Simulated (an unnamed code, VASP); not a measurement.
# ZrO2 (Cubic zirconia): VASP beside the unnamed code, part 2 of 2

Wanted: the spread between two codes on one cell, functional and k mesh.

VASP 6.6.1 and the unnamed code.

So far: The structure; the unnamed code: G0W0 gap, PBE.

The database entry behind the starting cell differs from later determinations by our own check (about 0.5 % short), so it need not match the best structure at ambient conditions.

### 3. VASP: G0W0 gap, PBE

Level of this step: G0W0 on PBE; plane waves and PAW (Zr_sv_GW, O_GW) (VASP).

The same cell, functional and mesh now go to VASP, with its own data sets and cutoff.

Lines of VASP's logs that name or quote its potential files are left out.

The input, INCAR:

```
SYSTEM = ZrO2
PREC = Accurate
ENCUT = 440
ISMEAR = 0
SIGMA = 0.01
LREAL = .FALSE.
GGA = PE
NBANDS = 136
LASPH = .TRUE.
ALGO = EVGW0
NELMGW = 1
ENCUTGW = 150
NOMEGA = 48
PRECFOCK = Fast
NBANDSGW = 24
LWAVE = .FALSE.
LCHARG = .FALSE.
```

The input, POSCAR:

```
ZrO2
1.0
    0.0000000000      2.5350000000      2.5350000000
    2.5350000000      0.0000000000      2.5350000000
    2.5350000000      2.5350000000      0.0000000000
Zr O
1 2
Direct
    0.0000000000      0.0000000000      0.0000000000
    0.7500000000      0.7500000000      0.7500000000
    0.2500000000      0.2500000000      0.2500000000
```

The input, KPOINTS:

```
Automatic mesh
0
Gamma
6 6 6
0 0 0
```

PAW data sets: Zr_sv_GW and O_GW (PBE family, release 64).

The run is started by

```
mpirun -np 8 vasp_std
```

Numbers of over 12 decimals in the logs are rounded to 6 here.

The log of the run:

```text
[banner, memory and clock lines left out]
running    8 mpi-ranks, on    1 nodes
 distrk:  each k-point on    8 cores,    1 groups
 distr:  one band on    1 cores,    8 groups

 POSCAR found type information on POSCAR ZrO
 POSCAR found :  2 types and       3 ions
|                                                                             |
|           W    W    AA    RRRRR   N    N  II  N    N   GGGG   !!!           |
|           W    W   A  A   R    R  NN   N  II  NN   N  G    G  !!!           |
|           W    W  A    A  R    R  N N  N  II  N N  N  G       !!!           |
|           W WW W  AAAAAA  RRRRR   N  N N  II  N  N N  G  GGG   !            |
|           WW  WW  A    A  R   R   N   NN  II  N   NN  G    G                |
|           W    W  A    A  R    R  N    N  II  N    N   GGGG   !!!           |
|                                                                             |
|     For optimal performance we recommend to set                             |
|       NCORE = 2 up to number-of-cores-per-socket                            |
|     NCORE specifies how many cores store one orbital (NPAR=cpu/NCORE).      |
|     This setting can greatly improve the performance of VASP for DFT.       |
|     The default, NCORE=1 might be grossly inefficient on modern             |
|     multi-core architectures or massively parallel machines. Do your [...]  |
|     Unfortunately you need to use the default for GW and RPA                |
|     calculations (for HF NCORE is supported but not extensively tested      |
|     yet).                                                                   |
|                                                                             |

|                                                                             |
|           W    W    AA    RRRRR   N    N  II  N    N   GGGG   !!!           |
|           W    W   A  A   R    R  NN   N  II  NN   N  G    G  !!!           |
|           W    W  A    A  R    R  N N  N  II  N N  N  G       !!!           |
|           W WW W  AAAAAA  RRRRR   N  N N  II  N  N N  G  GGG   !            |
|           WW  WW  A    A  R   R   N   NN  II  N   NN  G    G                |
|           W    W  A    A  R    R  N    N  II  N    N   GGGG   !!!           |
|                                                                             |
|     The default for ENCUTGWSOFT is different in this version of VASP.       |
|     please manually set ENCUTGWSOFT =150 in the INCAR file.                 |
|                                                                             |

 LDA part: xc-table for (Slater+PW92), standard interpolation
 found WAVECAR, reading the header
 POSCAR, INCAR and KPOINTS ok, starting setup
 FFT: planning ... GRIDC
 FFT: planning ... GRID_SOFT
 FFT: planning ... GRID
 reading WAVECAR
 the WAVECAR file was read successfully
 initial charge from wavefunction

 The Fermi energy was updated, please check that it is located mid-gap
 values below the HOMO (VB) or above the LUMO (CB) will cause erroneous energies
 E-fermi :   8.9578

 calculate exact exchange contribution
 the WAVEDER file was read successfully
energies w=
    0.000    0.000    1.521    0.000    3.035    0.000    4.538    0.000
    6.024    0.000    7.488    0.000    8.929    0.000   10.345    0.000
   11.734    0.000   13.098    0.000   14.438    0.000   15.755    0.000
   17.054    0.000   18.337    0.000   19.608    0.000   20.872    0.000
   22.133    0.000   23.396    0.000   24.667    0.000   25.951    0.000
   27.255    0.000   28.585    0.000   29.949    0.000   31.355    0.000
   32.814    0.000   34.336    0.000   35.934    0.000   37.621    0.000
   39.416    0.000   41.338    0.000   43.414    0.000   45.672    0.000
   48.151    0.000   50.895    0.000   53.967    0.000   57.442    0.000
   61.419    0.000   66.032    0.000   71.467    0.000   77.978    0.000
   85.937    0.000   95.902    0.000  108.749    0.000  125.937    0.000
  150.085    0.000  186.425    0.000  247.119    0.000  368.445    0.000
 responsefunction array rank=     144
 LDA part: xc-table for (Slater+PW92), standard interpolation

 allocating   6 responsefunctions rank=   144
 shmem allocating  48 responsefunctions rank=   144
 response function shared by NCSHMEM nodes    1
 Doing            6  frequencies on each core in blocks of           48
NQ=   1    0.0000    0.0000    0.0000,
|.........|.........|.........|.........|.........|.........|.........|.........
 performed        747000 updates of chi_q(r,r)
 total number of BLAS operations        112.20 Gflops
NQ=   2    0.1667    0.0000    0.0000,
|.........|.........|.........|.........|.........|.........|.........|.........
 performed       2094000 updates of chi_q(r,r)
 total number of BLAS operations        335.79 Gflops
NQ=   3    0.3333    0.0000    0.0000,
|.........|.........|.........|.........|.........|.........|.........|.........
 performed       3441000 updates of chi_q(r,r)
 total number of BLAS operations        559.38 Gflops
NQ=   4    0.5000    0.0000    0.0000,
|.........|.........|.........|.........|.........|.........|.........|.........
 performed       4462000 updates of chi_q(r,r)
 total number of BLAS operations        715.00 Gflops
NQ=   5    0.1667    0.1667    0.0000,
|.........|.........|.........|.........|.........|.........|.........|.........
 performed       5659000 updates of chi_q(r,r)
 total number of BLAS operations        905.49 Gflops
NQ=   6    0.3333    0.1667    0.0000,
|.........|.........|.........|.........|.........|.........|.........|.........
 performed       7555000 updates of chi_q(r,r)
 total number of BLAS operations       1194.38 Gflops
NQ=   7    0.5000    0.1667    0.0000,
|.........|.........|.........|.........|.........|.........|.........|.........
 performed       9451000 updates of chi_q(r,r)
 total number of BLAS operations       1466.77 Gflops
NQ=   8   -0.3333    0.1667    0.0000,
|.........|.........|.........|.........|.........|.........|.........|.........
 performed      11347000 updates of chi_q(r,r)
 total number of BLAS operations       1739.15 Gflops
NQ=   9   -0.1667    0.1667    0.0000,
|.........|.........|.........|.........|.........|.........|.........|.........
 performed      12903000 updates of chi_q(r,r)
 total number of BLAS operations       1986.75 Gflops
NQ=  10    0.3333    0.3333    0.0000,
|.........|.........|.........|.........|.........|.........|.........|.........
 performed      14100000 updates of chi_q(r,r)
 total number of BLAS operations       2146.19 Gflops
NQ=  11    0.5000    0.3333    0.0000,
|.........|.........|.........|.........|.........|.........|.........|.........
 performed      15996000 updates of chi_q(r,r)
 total number of BLAS operations       2414.53 Gflops
NQ=  12   -0.3333    0.3333    0.0000,
|.........|.........|.........|.........|.........|.........|.........|.........
 performed      17552000 updates of chi_q(r,r)
 total number of BLAS operations       2644.87 Gflops
NQ=  13    0.5000    0.5000    0.0000,
|.........|.........|.........|.........|.........|.........|.........|.........
 performed      18495000 updates of chi_q(r,r)
 total number of BLAS operations       2764.66 Gflops
NQ=  14    0.5000    0.3333    0.1667,
|.........|.........|.........|.........|.........|.........|.........|.........
 performed      20404000 updates of chi_q(r,r)
 total number of BLAS operations       3055.53 Gflops
NQ=  15   -0.3333    0.3333    0.1667,
|.........|.........|.........|.........|.........|.........|.........|.........
 performed      22143000 updates of chi_q(r,r)
 total number of BLAS operations       3298.01 Gflops
NQ=  16   -0.3333    0.5000    0.1667,
|.........|.........|.........|.........|.........|.........|.........|.........
 performed      23699000 updates of chi_q(r,r)
 total number of BLAS operations       3528.36 Gflops
 resolving degeneracies of screened two electron integrals

 calculate QP shifts <psi_nk| G(iteration)W_0 |psi_nk>: iteration 1
 entering main loop
```

From OUTCAR (step 3):

```text
ion  position               nearest neighbor table
   1  0.000  0.000  0.000-   2 2.20   2 2.20   2 2.20   2 2.20   3 2.20   3 2.20   3 2.20   3 2.20

  LATTYP: Found a face centered cubic cell.
 ALAT       =     5.0700000000

 Subroutine GETGRP returns: Found 48 space group operations
 (whereof 48 operations were pure point group operations)

The static configuration has the point symmetry O_h .

 Found     16 irreducible k-points:

   k-points           NKPTS =     16   k-points in BZ     NKDIM =    216   number of bands    NBANDS=    136

   dimension x,y,z NGX =    28 NGY =   28 NGZ =   28
   dimension x,y,z NGXF=    56 NGYF=   56 NGZF=   56

   ENCUT  =  440.0 eV  32.34 Ry    5.69 a.u.   6.13  6.13  6.13*2*pi/ulx,y,z

   NELECT =      24.0000    total number of electrons

  energy-cutoff  :      440.00
  volume of cell :       32.58
      direct lattice vectors                 reciprocal lattice vectors
     0.000000000  2.535000000  2.535000000    -0.197238659  0.197238659  0.197238659
     2.535000000  0.000000000  2.535000000     0.197238659 -0.197238659  0.197238659
     2.535000000  2.535000000  0.000000000     0.197238659  0.197238659 -0.197238659

 k-points in reciprocal lattice and weights: Automatic mesh
   0.00000000  0.00000000  0.00000000       0.005
   0.16666667  0.00000000  0.00000000       0.037
   0.33333333  0.00000000  0.00000000       0.037
   0.50000000  0.00000000  0.00000000       0.019
   0.16666667  0.16666667  0.00000000       0.028
   0.33333333  0.16666667  0.00000000       0.111
   0.50000000  0.16666667  0.00000000       0.111
  -0.33333333  0.16666667  0.00000000       0.111
  -0.16666667  0.16666667  0.00000000       0.056
[...]
-0.33333333  0.33333333  0.16666667       0.111
  -0.33333333  0.50000000  0.16666667       0.056

 E-fermi :   8.9578

 QP shifts <psi_nk| G(iteration)W_0 |psi_nk>: iteration 1
 for sc-GW calculations column KS-energies equals QP-energies in previous step
 and V_xc(KS)=  KS-energies - (<T + V_ion + V_H > + <T+V_H+V_ion>^1  + <V_x>^1)
 k-point   1 :       0.0000    0.0000    0.0000
  band No.  KS-energies  QP-energies   sigma(KS)   V_xc(KS)     V^pw_x(r,r')   Z            occupation Imag(sigma)
    ...
      9       1.9626       1.1866     -18.1009     -17.0468     -23.2163       0.7362       2.0000       0.5692
     10       6.7293       6.2173     -20.5797     -19.9021     -24.9453       0.7555       2.0000       0.2559
     11       6.7293       6.2173     -20.5797     -19.9021     -24.9453       0.7555       2.0000       0.2559
     12       6.7293       6.2173     -20.5797     -19.9021     -24.9453       0.7555       2.0000       0.2559
     13      10.6551      11.6169     -13.2662     -14.4794      -8.0316       0.7928       0.0000      -0.2327
     14      10.6551      11.6169     -13.2662     -14.4794      -8.0316       0.7928       0.0000      -0.2327
     15      13.9329      14.3748     -10.8312     -11.3695      -6.3839       0.8210       0.0000      -0.1957
     16      16.7753      18.2832     -17.6074     -19.6201     -11.9568       0.7492       0.0000      -0.4277
    ...

 k-point   2 :       0.1667    0.0000    0.0000
  band No.  KS-energies  QP-energies   sigma(KS)   V_xc(KS)     V^pw_x(r,r')   Z            occupation Imag(sigma)
    ...
      9       2.6923       1.9359     -18.4844     -17.4604     -23.4433       0.7387       2.0000       0.4905
     10       6.1276       5.5472     -20.0065     -19.2346     -24.4037       0.7518       2.0000       0.2756
     11       6.2781       5.7380     -19.8676     -19.1520     -24.0270       0.7547       2.0000       0.2598
     12       6.2781       5.7380     -19.8676     -19.1520     -24.0270       0.7547       2.0000       0.2598
     13      11.1099      12.1177     -14.0732     -15.3532      -9.0125       0.7874       0.0000      -0.2372
     14      11.1099      12.1177     -14.0732     -15.3532      -9.0125       0.7874       0.0000      -0.2372
     15      14.5337      15.1549     -11.9512     -12.7191      -7.4239       0.8090       0.0000      -0.2201
     16      16.1024      17.3791     -15.9008     -17.5612     -10.5548       0.7689       0.0000      -0.3481
    ...

 k-point   3 :       0.3333    0.0000    0.0000
  band No.  KS-energies  QP-energies   sigma(KS)   V_xc(KS)     V^pw_x(r,r')   Z            occupation Imag(sigma)
    ...
      9       4.0797       3.3403     -18.9168     -17.9237     -23.5945       0.7446       2.0000       0.3751
     10       5.1838       4.5304     -19.6027     -18.7264     -24.2675       0.7457       2.0000       0.3246
     11       5.7271       5.1336     -19.6874     -18.8985     -24.0045       0.7522       2.0000       0.2845
     12       5.7271       5.1336     -19.6874     -18.8985     -24.0045       0.7522       2.0000       0.2845
     13      11.4374      12.4852     -14.1881     -15.5282      -8.9821       0.7818       0.0000      -0.2514
     14      11.4374      12.4852     -14.1881     -15.5282      -8.9821       0.7818       0.0000      -0.2514
     15      13.6625      14.6773     -13.9890     -15.2669      -8.9982       0.7942       0.0000      -0.2368
     16      15.9231      17.3462     -17.0075     -18.8847     -11.5926       0.7580       0.0000      -0.3674
    ...

 k-point   4 :       0.5000    0.0000    0.0000
  band No.  KS-energies  QP-energies   sigma(KS)   V_xc(KS)     V^pw_x(r,r')   Z            occupation Imag(sigma)
    ...
      9       4.7127       3.9533     -18.8520     -17.8396     -23.3948       0.7501       2.0000       0.3336
     10       4.7773       4.1048     -19.5156     -18.6086     -24.3391       0.7414       2.0000       0.3522
     11       5.6128       5.0009     -20.0799     -19.2614     -24.6653       0.7477       2.0000       0.2993
     12       5.6128       5.0009     -20.0799     -19.2614     -24.6653       0.7477       2.0000       0.2993
     13      11.3100      12.3547     -13.6855     -15.0108      -8.2965       0.7883       0.0000      -0.2522
     14      11.3100      12.3547     -13.6855     -15.0108      -8.2965       0.7883       0.0000      -0.2522
     15      13.4597      14.7363     -15.4825     -17.1066     -10.1882       0.7860       0.0000      -0.2508
     16      15.8524      17.2912     -17.1877     -19.0890     -11.7770       0.7567       0.0000      -0.3761
    ...

[... 4 further parts left out ...]
```

### 4. Comparison

Known differences besides the PAW data sets themselves: the two programs' PAW sets differ in cores and partial waves, which matters most in GW; the cutoff is 420 eV in the unnamed code and 440 eV in VASP; the unnamed code integrates over frequency by contour deformation, VASP on a grid of NOMEGA points. Total energies have different zeros and are not compared.

Compared:

| quantity | unnamed code | VASP | difference |
| --- | --- | --- | --- |
| G0W0 gap on the mesh (eV) | 4.81 | 4.77 | +0.04 |
| PBE gap under it (eV) | 3.39 | 3.39 | 0.00 |

### 5. Outcome

| Quantity | Value |
| --- | --- |
| difference in G0W0 gap on the mesh (G0W0 gap, PBE) | 0.035 eV |

The difference in G0W0 gap on the mesh is 0.035 eV (G0W0 gap, PBE), within the 0.15 eV picked in this series as the mark of a large difference. Differences of this kind measure data sets and numerical settings, not the functional's error against experiment.

### Rerun on a finer frequency grid

The frequency grid of VASP's run of step 3 drew no warning, which doesn't mean that it is fine enough. The input set NOMEGA = 48 and nothing else about the grid, which reaches 368 eV with a spacing of 1.42 eV near 10 eV. Unless CSHIFT is set, fewer frequencies also mean a wider broadening of the response, and a wide broadening shifts the quasiparticle levels.

The rerun takes more frequencies, sets the end of the grid's dense part (OMEGAMAX), and fixes CSHIFT so that grid and broadening can be tested one at a time. After a fresh ground state and empty bands, the GW step runs with these changes:

```diff
-NOMEGA = 48
+NOMEGA = 384
+MAXMEM = 1400
+OMEGAMAX = 30
+CSHIFT = 0.2
```

MAXMEM only caps each rank's memory. One finer run alone wouldn't show convergence, so it is part of a series:

| run | NOMEGA | OMEGAMAX (eV) | CSHIFT (eV) | spacing near 10 eV (eV) | gap (eV) |
| --- | --- | --- | --- | --- | --- |
| first run | 48 | default | default | 1.42 | 4.771 |
| the same again | 48 | default | default | 1.42 | 4.771 |
| test | 192 | 30 | 0.4 | 0.31 | 4.714 |
| test | 192 | 30 | 0.2 | 0.31 | 4.698 |
| rerun | 384 | 30 | 0.2 | 0.15 | 4.699 |

Doubling the grid from 192 to 384 points moves the gap by 1 meV. Halving the broadening from 0.4 to 0.2 eV moves it by 16 meV. So the frequency integration is now good to about 0.02 eV. The first run was on 8 MPI ranks of AMD EPYC 7R43 (Zen 3), shared host. The new runs used another build of VASP 6.6.1, on 8 MPI ranks of AMD EPYC (Zen 4) in a virtual machine, shared host.

The quasiparticle gap on this mesh is 4.70 eV, not 4.77 eV: the first grid put it 0.07 eV (2 %) too high. The GW correction to the starting gap is +1.30 eV in place of +1.38 eV. The smallest direct gap goes from 5.18 to 5.11 eV. Any other number that rests on VASP's first quasiparticle levels is still that of the coarse grid. Convergence in the bands, the response cutoff and the k mesh is a separate matter, which this test doesn't settle.

Beside the unnamed code, whose run is unchanged:

| quantity (eV) | unnamed code | VASP, first | VASP, rerun | difference, first | difference, rerun |
| --- | --- | --- | --- | --- | --- |
| G0W0 gap | 4.81 | 4.77 | 4.70 | +0.04 | +0.11 |

The two programs' G0W0 gaps were 0.04 eV apart, and now are 0.11 eV apart. The error from VASP's frequency grid had made them look closer than they are.

[Lines on the potential files, build, host, timing and source positions are cut from VASP's logs without a mark.]

[Logs are printed without paths, hosts, clocks, repeated set-up lines and the standing remarks that a program may print on its own settings, such as how far it seeks lower states.]

[Hosts, paths, dates, database ids (printed as entryN), source tags and the programs' standing remarks are cut or masked in the printed files.]
